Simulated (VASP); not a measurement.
# A VASP study of Cu2O (Cuprite) (PBEsol): structure first, properties next, part 7 of 7

What structure and properties does PBEsol give Cu2O (Cuprite), and how near are they to the measured ones? The start is a cell from a database of measured crystal structures.

VASP 6.6.1, plane waves and PAW; the level of theory is named at each step.

So far, least gap on mesh and path (eV): step 5 (bands along the symmetry lines (PBEsol)) 0.549; step 12 (band structure (HSE06)) 2.11.

### 13. Bands along the symmetry lines (TB-mBJ)

This step: TB-mBJ; plane waves and PAW (Cu, O) (VASP 6.6.1).

Levels along the symmetry lines show where the bands peak and cross; KPOINTS_OPT computes them in the converged potential. TB-mBJ is a local potential fitted to gaps: it costs far less than a hybrid but gives no energy.

INCAR reads:

```
SYSTEM = Cu2O
PREC = Accurate
ENCUT = 520
EDIFF = 1E-06
NELM = 150
ISMEAR = 0
SIGMA = 0.05
LREAL = .FALSE.
ALGO = Normal
METAGGA = MBJ
LASPH = .TRUE.
NBANDS = 44
LORBIT = 11
LWAVE = .FALSE.
LCHARG = .FALSE.
KPAR = 4
```

POSCAR reads:

```
Cu2O
1.0
    4.2328119204      0.0000000000      0.0000000000
    0.0000000000      4.2328119204      0.0000000000
    0.0000000000      0.0000000000      4.2328119204
Cu O
4 2
Direct
    0.2500000000      0.2500000000      0.2500000000
    0.2500000000      0.7500000000      0.7500000000
    0.7500000000      0.7500000000      0.2500000000
    0.7500000000      0.2500000000      0.7500000000
    0.0000000000      0.0000000000      0.0000000000
    0.5000000000      0.5000000000      0.5000000000
```

KPOINTS reads:

```
Automatic mesh
0
Gamma
5 5 5
0 0 0
```

KPOINTS_OPT reads:

```
Line mode
16
Line-mode
Reciprocal
  0.00000000   0.00000000   0.00000000 GAMMA
  0.00000000   0.50000000   0.00000000 X

  0.00000000   0.50000000   0.00000000 X
  0.50000000   0.50000000   0.00000000 M

  0.50000000   0.50000000   0.00000000 M
  0.00000000   0.00000000   0.00000000 GAMMA

  0.00000000   0.00000000   0.00000000 GAMMA
  0.50000000   0.50000000   0.50000000 R

  0.50000000   0.50000000   0.50000000 R
  0.00000000   0.50000000   0.00000000 X

  0.50000000   0.50000000   0.00000000 M
  0.50000000   0.50000000   0.50000000 R
```

The projector-augmented-wave data sets are Cu and O (PBE family, release 64).

Command:

```console
$ mpirun -np 4 vasp_std
```

Output:

```text
[banner, memory and clock lines left out]
running    4 mpi-ranks, on    1 nodes
 distrk:  each k-point on    1 cores,    4 groups
 distr:  one band on    1 cores,    1 groups

 POSCAR found type information on POSCAR CuO
 POSCAR found :  2 types and       6 ions
 [... a notice as in an earlier step ...]

 LDA part: xc-table for (None), standard interpolation
 POSCAR, INCAR and KPOINTS ok, starting setup
 FFT: planning ... GRIDC
 FFT: planning ... GRID_SOFT
 FFT: planning ... GRID
 WAVECAR not read
 entering main loop
       N       E                     dE             d eps       ncg     rms          rms(c)
DAV:   1     0.959395631194E+03    0.95940E+03   -0.22987E+04   896   0.194E+03
DAV:   2     0.460100742346E+03   -0.49929E+03   -0.45767E+03   880   0.398E+02
DAV:   3     0.364612213744E+03   -0.95489E+02   -0.87936E+02   920   0.191E+02
DAV:   4     0.358137774835E+03   -0.64744E+01   -0.63461E+01  1288   0.601E+01
DAV:   5     0.358045479913E+03   -0.92295E-01   -0.92234E-01  1296   0.748E+00    0.346E+01
DAV:   6     0.335146911444E+03   -0.22899E+02   -0.34732E+02  1112   0.368E+02    0.357E+01
DAV:   7     0.377288527383E+03    0.42142E+02   -0.10524E+02  1072   0.165E+02    0.103E+01
DAV:   8     0.373926563543E+03   -0.33620E+01   -0.10486E+01  1312   0.237E+01    0.108E+01
DAV:   9     0.376471147843E+03    0.25446E+01   -0.30079E+00  1200   0.147E+01    0.606E+00
DAV:  10     0.376858155374E+03    0.38701E+00   -0.32265E+00  1180   0.367E+01    0.254E+00
DAV:  11     0.377434914584E+03    0.57676E+00   -0.42798E-01  1348   0.102E+01    0.165E+00
DAV:  12     0.377481470344E+03    0.46556E-01   -0.82753E-02  1296   0.334E+00    0.174E+00
DAV:  13     0.377725078442E+03    0.24361E+00   -0.47669E-02  1220   0.302E+00    0.114E+00
DAV:  14     0.378055718760E+03    0.33064E+00   -0.24702E-02  1292   0.201E+00    0.103E+00
DAV:  15     0.378247118963E+03    0.19140E+00   -0.16498E-02  1248   0.191E+00    0.647E-01
DAV:  16     0.378419234145E+03    0.17212E+00   -0.68312E-03  1024   0.623E-01    0.452E-01
DAV:  17     0.378701768470E+03    0.28253E+00   -0.20630E-02  1212   0.126E+00    0.616E-02
DAV:  18     0.378804270961E+03    0.10250E+00   -0.53469E-03  1272   0.653E-01    0.517E-02
DAV:  19     0.378784964918E+03   -0.19306E-01   -0.15599E-03   960   0.316E-01    0.693E-02
DAV:  20     0.378758805282E+03   -0.26160E-01   -0.15864E-04  1188   0.136E-01    0.102E-01
DAV:  21     0.378757319907E+03   -0.14854E-02   -0.71624E-05  1112   0.937E-02    0.835E-02
DAV:  22     0.378754321754E+03   -0.29982E-02   -0.29783E-05  1252   0.551E-02    0.985E-02
DAV:  23     0.378756358499E+03    0.20367E-02   -0.13818E-05  1108   0.410E-02    0.875E-02
DAV:  24     0.378755866424E+03   -0.49207E-03   -0.44961E-06   956   0.256E-02    0.938E-02
DAV:  25     0.378755980692E+03    0.11427E-03   -0.10722E-06   796   0.961E-03    0.920E-02
DAV:  26     0.378768844750E+03    0.12864E-01   -0.44697E-05   920   0.424E-02    0.835E-02
DAV:  27     0.378796360761E+03    0.27516E-01   -0.33424E-04  1192   0.171E-01    0.243E-02
DAV:  28     0.378822007887E+03    0.25647E-01   -0.20742E-04  1196   0.909E-02    0.197E-02
DAV:  29     0.378834546962E+03    0.12539E-01   -0.35314E-05  1232   0.827E-02    0.134E-02
DAV:  30     0.378835990416E+03    0.14435E-02   -0.11317E-05  1264   0.386E-02    0.791E-03
[...]
DAV:  48     0.378829459176E+03   -0.17538E-03   -0.11823E-08   440   0.917E-04    0.477E-04
DAV:  49     0.378829407208E+03   -0.51969E-04   -0.43739E-09   440   0.767E-04    0.544E-04
DAV:  50     0.378829373286E+03   -0.33921E-04   -0.33389E-09   440   0.621E-04    0.392E-04
DAV:  51     0.378829224213E+03   -0.14907E-03   -0.65433E-09   440   0.920E-04    0.129E-04
DAV:  52     0.378829170740E+03   -0.53474E-04   -0.39520E-09   440   0.459E-04    0.125E-04
DAV:  53     0.378829144706E+03   -0.26034E-04   -0.97429E-10   440   0.345E-04    0.705E-05
DAV:  54     0.378829116122E+03   -0.28584E-04   -0.39586E-10   440   0.153E-04    0.513E-05
DAV:  55     0.378829111131E+03   -0.49911E-05   -0.77660E-11   440   0.949E-05    0.480E-05
DAV:  56     0.378829075311E+03   -0.35820E-04   -0.38758E-10   440   0.225E-04    0.248E-05
DAV:  57     0.378829066421E+03   -0.88903E-05   -0.11403E-10   440   0.114E-04    0.595E-06
DAV:  58     0.378829062894E+03   -0.35270E-05   -0.32614E-11   440   0.758E-05    0.223E-05
DAV:  59     0.378829062463E+03   -0.43065E-06   -0.15370E-11   440   0.451E-05
   1 F= 0.37882906E+03 E0= 0.37882906E+03  d E =-.345844E-22
 Start KPOINTS_OPT (optional k-point list driver)
k-point batch [1-10\96]
       N       E                     dE             ncg
DAV:   1     0.690990482862E+04    0.37755E+04      904
DAV:   2     0.214729648914E+04   -0.47626E+04      880
DAV:   3     0.128184651722E+04   -0.86545E+03      924
DAV:   4     0.123124408653E+04   -0.50602E+02     1152
DAV:   5     0.123052453538E+04   -0.71955E+00     1168
DAV:   6     0.123050343973E+04   -0.21096E-01     1300
DAV:   7     0.123050283473E+04   -0.60500E-03     1280
DAV:   8     0.123050280372E+04   -0.31006E-04     1036
DAV:   9     0.123050280339E+04   -0.33616E-06      712
[...]
k-point batch [91-96\96]
       N       E                     dE             ncg
DAV:   1     0.119876809304E+05   -0.77624E+04      540
DAV:   2     0.911634184924E+04   -0.28713E+04      528
DAV:   3     0.856861782637E+04   -0.54772E+03      544
DAV:   4     0.854150057045E+04   -0.27117E+02      672
DAV:   5     0.854096278446E+04   -0.53779E+00      728
DAV:   6     0.854094551028E+04   -0.17274E-01      764
DAV:   7     0.854094488410E+04   -0.62618E-03      784
DAV:   8     0.854094487808E+04   -0.60143E-05      600
DAV:   9     0.854094487797E+04   -0.11703E-06      456
```

Wall time 48 s (4 MPI ranks of Intel Xeon 6975P-C (Granite Rapids), shared host); peak memory 0.87 GiB.

From OUTCAR (step 13):

```text
   NELECT =      56.0000    total number of electrons

 E-fermi :   6.9848

 k-point     1 :       0.0000    0.0000    0.0000
  band No.  band energies     occupation
    ...
     24       4.9482      2.00000
     25       4.9483      2.00000
     26       6.6516      2.00000
     27       6.6516      2.00000
     28       6.6516      2.00000
     29       7.4911      0.00000
     30       8.4089      0.00000
     31       8.4089      0.00000
     32      15.4094      0.00000
     33      15.4094      0.00000
    ...

  Total     -345.0495326   -345.0495326   -345.0495326      0.0000000      0.0000000      0.0000000
  in kB    -7289.6237174  -7289.6237174  -7289.6237174      0.0000000      0.0000000      0.0000000
  external PRESSURE =   -7289.6237174 kB  Pullay stress =       0.0000000 kB

 POSITION                                       TOTAL-FORCE (eV/Angst)
 -----------------------------------------------------------------------------------
      1.05820      1.05820      1.05820        -0.000000     -0.000000      0.000000
      1.05820      3.17461      3.17461         0.000000      0.000000      0.000000
      3.17461      3.17461      1.05820         0.000000     -0.000000      0.000000
      3.17461      1.05820      3.17461        -0.000000      0.000000     -0.000000
      0.00000      0.00000      0.00000        -0.000000      0.000000     -0.000000
      2.11641      2.11641      2.11641        -0.000000      0.000000     -0.000000
 -----------------------------------------------------------------------------------
    total drift:                               -0.000000      0.000000      0.000000

  FREE ENERGIE OF THE ION-ELECTRON SYSTEM (eV)
  ---------------------------------------------------
  free  energy   TOTEN  =       378.8290624631 eV

  energy  without entropy=      378.8290624631  energy(sigma->0) =      378.82906246

[... 9 parts as in an earlier step ...]

[... 8 further parts left out ...]
```

This functional is a potential without an energy, so its energies, forces and stress mean nothing and are not read.

This step gave:

- SCF cycles: 59
- bands: 44
- irreducible k-points: 10
- Fermi energy: 6.985 eV
- least gap on mesh and path: 0.8395 eV
- least direct gap on mesh and path: 0.8395 eV

The electronic bands at the labelled points (eV, zero at the valence-band top; v1 is the highest filled band, c1 the lowest empty one):

```csv
point,v4,v3,v2,v1,c1,c2,c3,c4
Γ,-1.70,0.00,0.00,0.00,0.84,1.76,1.76,8.76
0.47 of the way,-1.75,-1.16,-0.12,-0.12,1.28,2.53,2.84,7.80
X,-1.51,-1.51,-0.32,-0.32,2.52,2.52,4.73,4.73
0.47 of the way,-1.54,-1.54,-0.46,-0.46,2.58,2.58,4.37,4.37
M,-1.52,-1.52,-0.61,-0.61,2.37,2.37,4.17,4.17
0.53 of the way,-1.77,-1.19,-0.51,-0.22,1.65,2.92,3.38,6.24
Γ,-1.70,0.00,0.00,0.00,0.84,1.76,1.76,8.76
0.53 of the way,-1.59,-0.85,-0.85,-0.48,2.27,3.56,3.56,5.05
R,-0.81,-0.57,-0.57,-0.57,2.86,2.86,2.86,5.37
0.53 of the way,-1.44,-1.32,-0.57,-0.52,2.68,3.11,3.62,4.95
X,-1.51,-1.51,-0.32,-0.32,2.52,2.52,4.73,4.73
jump to M,-1.52,-1.52,-0.61,-0.61,2.37,2.37,4.17,4.17
0.47 of the way,-1.09,-1.09,-0.71,-0.59,2.22,3.73,3.73,3.79
R,-0.81,-0.57,-0.57,-0.57,2.86,2.86,2.86,5.37
```

Of the projections kept (Cu, O), the largest for each band there; the rest of the weight can lie on other orbitals:

```csv
point,v4,v3,v2,v1,c1,c2,c3,c4
Γ,Cu 1.00,Cu 0.87,Cu 0.87,Cu 0.87,Cu 0.88,Cu 1.00,Cu 1.00,Cu 0.66
X,Cu 0.86,Cu 0.86,Cu 0.88,Cu 0.88,Cu 0.68,Cu 0.68,Cu 1.00,Cu 1.00
M,Cu 0.87,Cu 0.87,Cu 0.89,Cu 0.89,Cu 0.90,Cu 0.90,Cu 0.56,Cu 0.56
Γ,Cu 1.00,Cu 0.87,Cu 0.87,Cu 0.87,Cu 0.88,Cu 1.00,Cu 1.00,Cu 0.66
R,Cu 0.98,Cu 0.92,Cu 0.92,Cu 0.92,Cu 0.62,Cu 0.62,Cu 0.62,Cu 0.68
X,Cu 0.86,Cu 0.86,Cu 0.88,Cu 0.88,Cu 0.68,Cu 0.68,Cu 1.00,Cu 1.00
```

The gap moves by +0.29 eV against PBEsol.

### 14. Outcome

| Quantity | Value |
| --- | --- |
| relaxed volume | 12.64 Å³/atom |
| relaxed conventional cell a, b, c | 4.233, 4.233, 4.233 Å |
| space group after relaxing, within 0.02 Å | Pn-3m (No. 224) |
| band gap | 0.549 eV, direct |
| gap among the points of the DOS mesh alone, an upper bound | 0.549 eV |
| highest zone-centre mode | 653 cm⁻¹ |
| strongest peak of ε2, mean over directions | 3.12 eV |
| largest field gradient Vzz | -73.70 V/Å² on Cu1 |
| shallowest level of the frozen cores | Cu1 3p, 69.6 eV deep |
| band gap (HSE06) | 2.11 eV, direct |
| band gap (TB-mBJ) | 0.840 eV, direct |

**Reading.** With PBEsol, Cu2O (Cuprite) relaxes to 12.64 Å³/atom in space group Pn-3m (held by the symmetry of the run) and has a direct gap of 0.549 eV (2.11 eV with HSE06). Against the listed cell the volume lies -2.5 %. Bands along the symmetry lines (PBEsol): The path shows a direct gap of 0.55 eV (valence top at Γ, conduction bottom at Γ). Zone-centre phonons (PBEsol): The highest mode in this list at Γ, 652.7 cm⁻¹, is mostly motion of O (76 % of the kinetic energy). Band structure (HSE06): On this path the gap is direct, 2.11 eV, with the valence top at Γ and the conduction bottom at Γ. Bands along the symmetry lines (TB-mBJ): The path shows a direct gap of 0.84 eV (valence top at Γ, conduction bottom at Γ). The other levels ran on the cell relaxed with PBEsol, and without spin-orbit coupling unless named. The gaps belong to a cell whose volume lies -2.5 % from the listed one, and gaps move with volume, which bears on their distance from experiment. Semilocal functionals usually underestimate gaps. Modes at Γ alone can't show that the crystal is stable at other wave vectors, and the LO-TO splitting is not included. No search among competing phases was made, and a listed structure need not be the one stable at ambient conditions. All values are for a static lattice at zero temperature.

Comparison with the measured values:

```
                  quantity  measured           PBEsol            HSE06           TB-mBJ
    lattice constant a (Å)     4.268   4.233 (-0.8 %)                -                -
band gap (direct gap) (eV)      2.17  0.55 (-1.62 eV)  2.11 (-0.06 eV)  0.84 (-1.33 eV)
```

Cost of the run behind each band gap, in core time: PBEsol 92 s, HSE06 24 min, TB-mBJ 3.2 min.

Measured values from arxiv:1311.4701 (2013) and arxiv:2103.03167 (2021).

How well it matches: The lattice constant a is off by -0.8 %: fair agreement. For the band gap, of the levels listed nearest comes HSE06 (-0.06 eV, good agreement) and farthest PBEsol (-1.62 eV, a clear miss). Zero-point and thermal motion shift the measured gap. The grades are ours: good and fair within 0.7 and 1.5 % for the lattice constant a. Zero-point motion and thermal expansion (measured at up to 293 K) are not in the computed lattice constants.

[Lines on the potential files, build, host, timing and source positions are cut from VASP's logs without a mark.]

[Logs are printed without paths, hosts, clocks, repeated set-up lines and the standing remarks that a program may print on its own settings, such as how far it seeks lower states.]

[Hosts, paths, dates, database ids (printed as entryN), source tags and the programs' standing remarks are cut or masked in the printed files.]

[A measured line is paired with the nearest computed mode of its activity, which favours agreement.]

[In band tables of VASP the shares of atoms and orbitals are scaled to a sum of 1 inside the atoms' spheres.]
